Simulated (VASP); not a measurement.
Input of a VASP 6.6.1 run:

INCAR

```
PREC = Accurate
ENCUT = 600
EDIFF = 1E-6
ISMEAR = 0
SIGMA = 0.1
LREAL = F
LASPH = T
NELM = 60
ALGO = Normal
ISIF = 3
LWAVE = F
LCHARG = F
GGA = PE
IBRION = 2
NSW = 100
EDIFFG = -0.01
```

Contents of KPOINTS:

```
regular mesh
0
Gamma
  8 8 8
```

File POSCAR:

```
La3N2
1.0
    4.8675973414      0.0000000000      0.0000000000
    0.0000000000      4.8675973414      0.0000000000
    0.0000000000      0.0000000000      4.8675973414
La N
3 2
Direct
    0.5000000000      0.0000000000      0.0000000000
    0.0000000000      0.5000000000      0.0000000000
    0.0000000000      0.0000000000      0.5000000000
    0.5000000000      0.5000000000      0.5000000000
    0.0000000000      0.0000000000      0.0000000000
```

Potentials or basis: VASP PAW PBE potentials, release 64 (La, N).

Command:

```bash
$ cat potpaw_PBE.64/La/POTCAR potpaw_PBE.64/N/POTCAR > POTCAR
$ mpirun -np 1 vasp_std > vasp.out
```

(1) What does it give for the space group after relaxing (to 0.05 Å)?

(2) Predict the relaxed volume.

(3) Predict the relaxed cell.

## Answers

(1) Pm-3m (No. 221).

(2) 23.02 Å³/atom.

(3) a = 4.864 Å, b = 4.864 Å, c = 4.864 Å, α = 90.00°, β = 90.00°, γ = 90.00°.

The PBE cell relaxation behind this (5 atoms in its input) took 6.3 min of wall time on one MPI rank of Intel Xeon Platinum 8559C (Emerald Rapids). The host was shared with other jobs, which can slow a run.

Checking the settings:

There is a warning in the output of the VASP run above:

```
Your highest band is occupied at some k-points! Unless you are
performing a calculation for an insulator or semiconductor, without
unoccupied bands, you have included TOO FEW BANDS!! Please increase
the parameter NBANDS in file INCAR to ensure that the highest band
is unoccupied at all k-points. It is always recommended to include
a few unoccupied bands to accelerate the convergence of
molecular-dynamics runs (even for insulators or semiconductors),
since the presence of unoccupied bands improves wavefunction
prediction and helps to suppress 'band-crossings'.
```

With 25 bands the highest one wasn't always empty. A run without an empty band can't tell whether further states should be occupied, and if they should, its results are off.

The run was repeated with this line in the INCAR, all else as before:

```
NBANDS = 35
```

The warning no longer appears.

|  | first run | second run |
| --- | --- | --- |
| energy per atom, σ → 0 (eV) | -6.3390 | -6.3438 |
| relaxed volume per atom (Å³) | 23.02 | 23.13 |
| relaxed length of the first cell vector (Å) | 4.864 | 4.872 |

With the change the energy per atom falls by 0.0048 eV. As far as this setting goes, the second run's values are the better ones. The other settings and the input cell are as before, and weren't tested.

Both runs used VASP 6.6.1, the later one in a build with local bug fixes that don't change this comparison. The second took 6.4 min on one core of an Intel Xeon Platinum 8259CL, on a shared host.
